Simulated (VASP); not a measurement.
Runs of VASP 6.6.1 on BeCr3. It takes space group Pm-3m (No. 221, cubic). The conventional cell has a = 3.511 Å, b = 3.511 Å, c = 3.511 Å, α = 90.00°, β = 90.00°, γ = 90.00°. Around Cr (site symmetry 4/mmm) lie 8 Cr at 2.48 Å and 4 Be at 2.48 Å. Be (site symmetry m-3m) is surrounded by 12 Cr at 2.48 Å. The cell comes from a database or a generator and needn't be the stable form of this composition.

| U | pressure (GPa) | moment (μB) | relaxed volume (Å³/atom) |
| --- | --- | --- | --- |
| Cr d U = 8 eV | 0.2 | (b) | 17.44 |
| Cr d U = 4 eV | 0.1 | 13.54 | 16.72 |
| Cr d U = 6 eV | -0.1 | 13.98 | 17.18 |
| Cr d U = 3 eV | 0.0 | 12.15 | (a) |
| Cr d U = 5 eV | 0.2 | 13.84 | 16.95 |

Alike in all rows: task relaxation of cell and atoms; level PBEsol+U; potentials or basis VASP PAW PBE potentials, release 64 (Cr_pv, Be); spin collinear, ferromagnetic start; cell relaxed; k mesh 6 × 6 × 6; cutoff (eV) 600; smearing fermi-dirac 0.05 eV.

Problem. Fill in the values left out.

Solution. (a) 15.48; (b) 14.30.

Caveats: the electronic state changed during the relaxation; the volume moved by over 15 % at a fixed basis, so the end points are rough; the PAW data sets were made with another functional, which shifts forces and pressure a little; the U is typed as a test and isn't derived for this compound.

Cost: 5 timed runs behind this (PBEsol+U cell relaxation; inputs of 4 atoms) took 78 s to 11 min of wall time each (median 2.9 min), on one MPI rank of Intel Xeon 6975P-C (Granite Rapids). Launch command: `mpirun -np 1 vasp_std > vasp.out`. The hosts were shared, so the times are rough.

Checking the settings:

There is a warning in the output of some of the VASP runs behind these results:

```
Your highest band is occupied at some k-points! Unless you are
performing a calculation for an insulator or semiconductor, without
unoccupied bands, you have included TOO FEW BANDS!! Please increase
the parameter NBANDS in file INCAR to ensure that the highest band
is unoccupied at all k-points. It is always recommended to include
a few unoccupied bands to accelerate the convergence of
molecular-dynamics runs (even for insulators or semiconductors),
since the presence of unoccupied bands improves wavefunction
prediction and helps to suppress 'band-crossings'.
```

With so few bands the highest one wasn't always empty. A run without an empty band can't tell whether further states should be occupied, and if they should, its results are off.

The runs in the next table were repeated with the change shown and all else as before. The warning no longer appears. No other runs are compared here.

| run | change | quantity | first run | second run |
| --- | --- | --- | --- | --- |
| BeCr3, PBEsol+U, 6×6×6 mesh, LDAUU 8 0 | NBANDS default → 40 | relaxed volume per atom (Å³) | 17.44 | 17.45 |
| BeCr3, PBEsol+U, 6×6×6 mesh, LDAUU 6 0 | NBANDS default → 40 | size of the cell's net moment (μB) | 13.98 | 13.98 |

The values in the table hardly move, which could only be known by checking.

All runs used VASP 6.6.1, the later ones in a build with local bug fixes. The second runs took 190 s each on one core of an Intel Xeon, on a shared host.
